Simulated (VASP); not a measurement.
# ZrS2 (P-3m1) in VASP: G0W0 quasiparticle levels with PBE

Aim: the G0W0 quasiparticle levels of ZrS2 with PBE.

Program: VASP 6.6.1. These are calculated values, not measurements. Logs are shortened: lines on timing, memory, paths and dates and some standing lists are left out, and cuts for length are marked.

### 1 The cell of the first run

Symmetry: P-3m1, No. 164, trigonal system. Conventional cell: a = 3.674 Å, b = 3.674 Å, c = 5.857 Å, α = 90.00°, β = 90.00°, γ = 120.00°. Within 3.4 Å of Zr (site symmetry -3m) lie 6 S at 2.57 Å. S (site symmetry 3m) has 3 Zr at 2.57 Å within 3.4 Å.

### 2 G0W0 quasiparticle levels, PBE

POSCAR

```
ZrS2
1.0
    3.6743619257      0.0000000000      0.0000000000
   -1.8371809629      3.1820907704      0.0000000000
    0.0000000000      0.0000000000      5.8571358029
Zr S
1 2
Direct
    0.0000000000      0.0000000000      0.0000000000
    0.6666666667      0.3333333333      0.7537648221
    0.3333333333      0.6666666667      0.2462351779
```

INCAR.step1

```
PREC     = Accurate       # precision mode
ENCUT    = 500            # plane-wave cutoff, eV
EDIFF    = 1E-8           # SCF threshold, eV
ISMEAR   = 0              # smearing method
SIGMA    = 0.01           # smearing width, eV
LREAL    = F              # projectors in reciprocal space
LASPH    = T              # aspherical terms in the spheres
NELM     = 60             # most SCF steps
ALGO     = Normal         # electronic algorithm
LWAVE    = T              # write WAVECAR
LCHARG   = F              # write CHGCAR
GGA      = PE             # functional
```

INCAR.step2

```
PREC     = Accurate       # precision mode
ENCUT    = 500            # plane-wave cutoff, eV
EDIFF    = 1E-8           # SCF threshold, eV
ISMEAR   = 0              # smearing method
SIGMA    = 0.01           # smearing width, eV
LREAL    = F              # projectors in reciprocal space
LASPH    = T              # aspherical terms in the spheres
NELM     = 1              # most SCF steps
ALGO     = Exact          # electronic algorithm
LWAVE    = T              # write WAVECAR
LCHARG   = F              # write CHGCAR
GGA      = PE             # functional
NBANDS   = 519            # bands
LOPTICS  = T              # frequency-dependent dielectric function
ISTART   = 1
```

INCAR.step3

```
PREC     = Accurate       # precision mode
ENCUT    = 500            # plane-wave cutoff, eV
EDIFF    = 1E-8           # SCF threshold, eV
ISMEAR   = 0              # smearing method
SIGMA    = 0.01           # smearing width, eV
LREAL    = F              # projectors in reciprocal space
LASPH    = T              # aspherical terms in the spheres
ALGO     = EVGW0          # electronic algorithm
LWAVE    = F              # write WAVECAR
LCHARG   = F              # write CHGCAR
GGA      = PE             # functional
NELMGW   = 1            
NBANDS   = 519            # bands
ENCUTGW  = 200            # cutoff of the response function
NOMEGA   = 48             # frequency points
PRECFOCK = Fast         
ISTART   = 1            
NBANDSGW = 20
```

KPOINTS

```
Automatic mesh
0
Gamma
  6 6 2
```

Potentials or basis: VASP PAW PBE potentials, release 64 (Zr_sv_GW, S_GW).

Command:

```
$ cat potpaw_PBE.64/Zr_sv_GW/POTCAR potpaw_PBE.64/S_GW/POTCAR > POTCAR
$ cp INCAR.step1 INCAR
$ mpirun -np 1 vasp_std > vasp.out
$ cp INCAR.step2 INCAR
$ mpirun -np 1 vasp_std > vasp.out
$ cp INCAR.step3 INCAR
$ mpirun -np 1 vasp_std > vasp.out
```

OUTCAR:

```text
PREC = Accurate
   ENCUT = 500
   EDIFF = 1E-8
   ISMEAR = 0
   LREAL = F
   LASPH = T
   GGA = PE
   NELMGW = 1
   ENCUTGW = 200
   PRECFOCK = Fast
   ISTART = 1

 ion  position               nearest neighbor table
   1  0.000  0.000  0.000-
   2  0.667  0.333  0.754-
   3  0.333  0.667  0.246-

  LATTYP: Found a hexagonal cell.
 ALAT       =     3.6743619257
 C/A-ratio  =     1.5940552187

  Lattice vectors:

 A1 = (   3.6743619257,   0.0000000000,   0.0000000000)
 A2 = (  -1.8371809629,   3.1820907704,   0.0000000000)
 A3 = (   0.0000000000,   0.0000000000,   5.8571358029)

Analysis of symmetry for initial positions (statically):
=====================================================================
 Subroutine PRICEL returns:
 Original cell was already a primitive cell.

 Routine SETGRP: Setting up the symmetry group for a
 hexagonal supercell.

 Subroutine GETGRP returns: Found 12 space group operations
 (whereof 12 operations were pure point group operations)
 out of a pool of 24 trial point group operations.

The static configuration has the point symmetry D_3d.

Analysis of symmetry for dynamics (positions and initial velocities):
=====================================================================
 Subroutine PRICEL returns:
 Original cell was already a primitive cell.

 Routine SETGRP: Setting up the symmetry group for a
 hexagonal supercell.

 Subroutine GETGRP returns: Found 12 space group operations
 (whereof 12 operations were pure point group operations)
 out of a pool of 24 trial point group operations.

The dynamic configuration has the point symmetry D_3d.

 Subroutine INISYM returns: Found 12 space group operations
 (whereof 12 operations are pure point group operations),
 and found     1 'primitive' translations

----------------------------------------------------------------------------------------

                                     Primitive cell

  volume of cell :      68.4825

  direct lattice vectors                    reciprocal lattice vectors
     3.674361926  0.000000000  0.000000000     0.272156097  0.157129396  0.000000000
    -1.837180963  3.182090770  0.000000000     0.000000000  0.314258792  0.000000000
     0.000000000  0.000000000  5.857135803     0.000000000  0.000000000  0.170731913

  length of vectors
     3.674361926  3.674361926  5.857135803     0.314258792  0.314258792  0.170731913

  position of ions in fractional coordinates (direct lattice)
     0.000000000  0.000000000  0.000000000
     0.666666667  0.333333333  0.753764822
     0.333333333  0.666666667  0.246235178

  ion indices of the primitive-cell ions
   primitive index   ion index
                 1           1
                 2           2
                 3           3

----------------------------------------------------------------------------------------

 KPOINTS: Automatic mesh

Automatic generation of k-mesh.
 Grid dimensions read from file:
 generate k-points for:    6    6    2

 Generating k-lattice:

  Cartesian coordinates                     Fractional coordinates (reciprocal lattice)
     0.045359349  0.026188233  0.000000000     0.166666667  0.000000000  0.000000000
     0.000000000  0.052376465  0.000000000     0.000000000  0.166666667  0.000000000
     0.000000000  0.000000000  0.085365956     0.000000000  0.000000000  0.500000000

  Length of vectors
     0.052376465  0.052376465  0.085365956

  Shift w.r.t. Gamma in fractional coordinates (k-lattice)
     0.000000000  0.000000000  0.000000000

 Subroutine IBZKPT returns following result:
 ===========================================

 Found     14 irreducible k-points:

 Following reciprocal coordinates:
            Coordinates               Weight
  0.000000  0.000000  0.000000      1.000000
  0.166667  0.000000  0.000000      6.000000
  0.333333  0.000000  0.000000      6.000000
  0.500000  0.000000  0.000000      3.000000
  0.166667  0.166667  0.000000      6.000000
  0.333333  0.166667  0.000000     12.000000
  0.333333  0.333333  0.000000      2.000000
  0.000000  0.000000  0.500000      1.000000
  0.166667  0.000000  0.500000      6.000000
  0.333333  0.000000  0.500000      6.000000
  0.500000  0.000000  0.500000      3.000000
  0.166667  0.166667  0.500000      6.000000
  0.333333  0.166667  0.500000     12.000000
  0.333333  0.333333  0.500000      2.000000
   k-points           NKPTS =     14   k-points in BZ     NKDIM =     72   number of bands    NBANDS=    519
   number of dos      NEDOS =    301   number of ions     NIONS =      3
   total plane-waves  NPLWV =  37632
   dimension x,y,z NGX =    28 NGY =   28 NGZ =   48
   dimension x,y,z NGXF=    56 NGYF=   56 NGZF=   96
   ions per type =               1   2
   NGX,Y,Z   is equivalent  to a cutoff of  12.67, 12.67, 13.62 a.u.
   NGXF,Y,Z  is equivalent  to a cutoff of  25.34, 25.34, 27.25 a.u.
 SYSTEM =  unknown system
   PREC   = accura    normal or accurate (medium, high low for compatibility)
   ISTART =      1    job   : 0-new  1-cont  2-samecut
   ICHARG =      0    charge: 1-file 2-atom 10-const
   ISPIN  =      1    spin polarized calculation?
   LNONCOLLINEAR =      F non collinear calculations
   LSORBIT =      F    spin-orbit coupling
   LASPH  =      T    aspherical Exc in radial PAW
   ENCUT  =  500.0 eV  36.75 Ry    6.06 a.u.   6.70  6.70 10.68*2*pi/ulx,y,z
   NELM   =     60;   NELMIN=  2; NELMDL=  0     # of ELM steps
   EDIFF  = 0.1E-07   stopping-criterion for ELM
   LREAL  =      F    real-space projection
   EDIFFG = 0.1E-06   stopping-criterion for IOM
   NSW    =      0    number of steps for IOM
   IBRION =     -1    ionic relax: 0-MD 1-quasi-New 2-CG
   NFREE  =      0    steps in history (QN), initial steepest desc. (CG)
   ISIF   =      0    stress and relaxation
   ISYM   =      3    0-nonsym 1-usesym 2-fastsym
   POTIM  = 0.5000    time-step for ionic-motion
   TEBEG  =    0.0;   TEEND  =   0.0 temperature during run
   PSTRESS=    0.0 pullay stress
   NELECT =      24.0000    total number of electrons
   NUPDOWN=      -1.0000    fix difference up-down
   EMIN   =  10.00;   EMAX   =-10.00  energy-range for DOS
   EFERMI =   0.00;   METHOD = LEGACY
   ISMEAR =     0;   SIGMA  =   0.01  broadening in eV -4-tet -1-fermi 0-gaus
   EFERMI_NEDOS =   21; number of points for ismear=-14 and -15
   IALGO  =     38    algorithm
   IMIX   =      4    mixing-type and parameters
     AMIX     =   0.40;   BMIX     =  1.00
     AMIX_MAG =   1.60;   BMIX_MAG =  1.00
  volume/ion in A,a.u.               =      22.83       154.05
  Fermi-wavevector in a.u.,A,eV,Ry     =   1.154211  2.181143 18.125732  1.332204
  Thomas-Fermi vector in A             =   2.290849
   LORBIT       =      0    0 simple, 1 ext, 2 COOP (PROOUT), +10 PAW based schemes
   GGA     = PE    functional components
   LHFCALC =     T    Hartree Fock is set to
   PRECFOCK=fast      Normal, Fast or Accurate (Low or Medium for compatibility)
   ENCUT4O =  -1.0   cutoff for four orbital integrals eV
   NKREDX  =     1    reduce k-point grid by
   NKREDY  =     1    reduce k-point grid by
   NKREDZ  =     1    reduce k-point grid by
   AEXX    =    1.0000 exact exchange contribution
   HFSCREEN=    0.0000 screening length (either q_TF or 0.3 A-1)
   HFSCREENC=   0.0000 screening length for correlation (either q_TF or 0.3 A-1)
   ENCUTFOCK=  -1.0 apply spherical cutoff to Coloumb kernel
   IVDW    =     0    specifies the selected vdW correction
   LEPSILON=     F    determine dielectric tensor
   LRPA    =     F    only Hartree local field effects (RPA)
   LRPAFORCE           =     F    calculate RPA forces
   ENCUTGW             = 200.0    cutoff for response function in eV
   ENCUTGWSOFT         = 160.0    soft cutoff for Coulomb kernel in GW response function in eV
   ENCUTLF             =  -1.0    cutoff for local field effects
   NELMGW              =     1    number of iterations in solving QP/BSE equation
   NELMHF              =     1    number of iterations in the inner HF iteration
   NKREDLFX            =     1    NKREDLFY  =   1   NKREDLFZ  =   1
 non-spin polarized calculation
 Gauss-broadening in eV      SIGMA  =   0.01
  energy-cutoff  :      500.00
  volume of cell :       68.48
 maximum number of plane-waves:      1785
 NGX is ok and might be reduce to    28
  NGX = 16; NGY = 16; NGZ = 28
   NGX = 13   NGY = 13   NGZ = 21
 maximum number of plane-waves:       448

 QP shifts <psi_nk| G(iteration)W_0 |psi_nk>: iteration 1
 for sc-GW calculations column KS-energies equals QP-energies in previous step
 and V_xc(KS)=  KS-energies - (<T + V_ion + V_H > + <T+V_H+V_ion>^1  + <V_x>^1)

 k-point   1 :       0.0000    0.0000    0.0000
  band No.  KS-energies  QP-energies   sigma(KS)   V_xc(KS)     V^pw_x(r,r')   Z            occupation Imag(sigma)

      1     -44.4359     -45.1542     -21.8946     -20.6818     -34.2679       0.5922       2.0000       1.6736
      2     -22.5072     -23.5280     -20.8565     -19.3172     -27.5480       0.6632       2.0000       0.9720
      3     -22.3529     -23.4026     -21.0587     -19.4964     -27.5967       0.6719       2.0000       0.8288
      4     -22.3529     -23.4026     -21.0587     -19.4964     -27.5967       0.6719       2.0000       0.8288
      5      -8.1378      -8.8171     -14.2327     -13.2035     -21.2370       0.6601       2.0000       1.6596
      6      -6.6358      -7.3803     -15.1926     -14.0780     -21.4793       0.6680       2.0000       1.3218
[... 12 lines left out ...]
     19      10.4298      10.5661      -9.5409      -9.7132      -4.8723       0.7908       0.0000      -0.2991
     20      14.0495      14.4288      -9.8620     -10.3465      -4.7514       0.7829       0.0000      -0.4273

 k-point   2 :       0.1667    0.0000    0.0000
  band No.  KS-energies  QP-energies   sigma(KS)   V_xc(KS)     V^pw_x(r,r')   Z            occupation Imag(sigma)

      1     -44.4308     -45.1511     -21.8983     -20.6853     -34.2685       0.5938       2.0000       1.6744
      2     -22.4930     -23.5210     -20.8808     -19.3343     -27.5521       0.6648       2.0000       0.9467
      3     -22.4184     -23.4622     -20.9812     -19.4222     -27.5889       0.6696       2.0000       0.8843
      4     -22.3669     -23.4173     -21.0468     -19.4818     -27.5966       0.6712       2.0000       0.8362
      5      -7.8646      -8.5619     -14.4064     -13.3515     -21.2583       0.6611       2.0000       1.5858
      6      -6.7093      -7.4387     -15.1654     -14.0703     -21.4981       0.6661       2.0000       1.3333
[... 12 lines left out ...]
     19      11.9730      12.2589     -10.5812     -10.9476      -5.5392       0.7805       0.0000      -0.4297
     20      13.8389      14.1622     -10.0196     -10.4334      -4.7768       0.7813       0.0000      -0.5050
[... 246 lines left out ...]
      3     -22.4516     -23.4952     -20.9514     -19.3861     -27.5669       0.6667       2.0000       0.8791
      4     -22.4419     -23.4932     -20.9724     -19.4005     -27.5877       0.6688       2.0000       0.8811
      5      -7.0813      -7.7722     -14.9472     -13.8995     -21.4807       0.6594       2.0000       1.4112
      6      -6.7393      -7.4714     -15.2082     -14.1094     -21.4983       0.6663       2.0000       1.3161
[... 12 lines left out ...]
     19      12.5646      12.8741     -10.2614     -10.6559      -5.1924       0.7845       0.0000      -0.4261
     20      13.7525      14.0406     -10.0730     -10.4429      -4.8341       0.7788       0.0000      -0.5056

 k-point  14 :       0.3333    0.3333    0.5000
  band No.  KS-energies  QP-energies   sigma(KS)   V_xc(KS)     V^pw_x(r,r')   Z            occupation Imag(sigma)

      1     -44.4143     -45.1432     -21.9101     -20.7005     -34.2707       0.6025       2.0000       1.6778
      2     -22.5298     -23.5750     -20.8661     -19.3038     -27.5807       0.6690       2.0000       0.9705
      3     -22.5298     -23.5750     -20.8661     -19.3038     -27.5807       0.6690       2.0000       0.9705
      4     -22.4432     -23.4945     -20.9678     -19.3956     -27.5678       0.6687       2.0000       0.8579
      5      -6.8431      -7.5524     -15.1336     -14.0623     -21.5159       0.6621       2.0000       1.3494
      6      -6.8431      -7.5524     -15.1336     -14.0623     -21.5159       0.6621       2.0000       1.3494
[... 12 lines left out ...]
     19      13.1942      13.5362     -10.7825     -11.2205      -5.3225       0.7806       0.0000      -0.5553
     20      13.1942      13.5362     -10.7825     -11.2205      -5.3225       0.7806       0.0000      -0.5553
```

Wall time 1.5 h (1 thread of Intel Xeon 6975P-C (Granite Rapids), shared host); peak memory 1.7 GiB.

Results:

* Quasiparticle gap: 1.97 eV
* Least direct quasiparticle gap: 2.71 eV
* Band gap of the starting levels on the mesh: 0.88 eV
* Least direct gap of the starting levels on the mesh: 1.49 eV

Caveat: the k points lie up to 0.54 Å⁻¹ apart; screening cutoff and mesh are small and nothing is extrapolated, so the quasiparticle values aren't converged.

A closer look at the VASP input:

There is a warning in the output of the VASP run above:

```
Automatic setting of frequency mesh for GW failed. Frequency mesh
properly not suitable for determining QP energies. Consider
increasing number of kpoints.
```

The frequency grid, with NOMEGA = 48 and OMEGAMAX left to VASP, is too coarse for a Kohn–Sham gap of 0.88 eV. By default VASP stretches the grid to reach the deepest valence level, and Zr_sv_GW holds deep semicore states, so few points are left for the transitions near the gap. The warning speaks of k-points, but it appears when OMEGAMAX/NOMEGA is more than about half the Kohn–Sham gap, and a denser frequency grid ends it on the same k mesh.

So the calculation was run again with these lines in the INCAR, all else as before:

```
NOMEGA = 96
OMEGAMAX = 30
```

The warning no longer appears. A third run, with NOMEGA = 192, tests whether that is enough.

|  | first run | second run | third run |
| --- | --- | --- | --- |
| quasiparticle gap (eV) | 1.97 | 1.83 | 1.80 |
| least direct quasiparticle gap (eV) | 2.71 | 2.56 | 2.53 |

The coarse grid made the gap 0.14 eV wider than the second run's. Refining further moves it by only 0.03 eV, so about 1.80 eV is the value to keep from these settings. The k mesh, the bands and the response cutoff are unchanged, so this says nothing about their convergence.

All runs used VASP 6.6.1, the later ones in a build with local bug fixes that don't change this comparison. The second took 88 min on one core of an Intel Xeon Platinum 8375C, on a shared host.
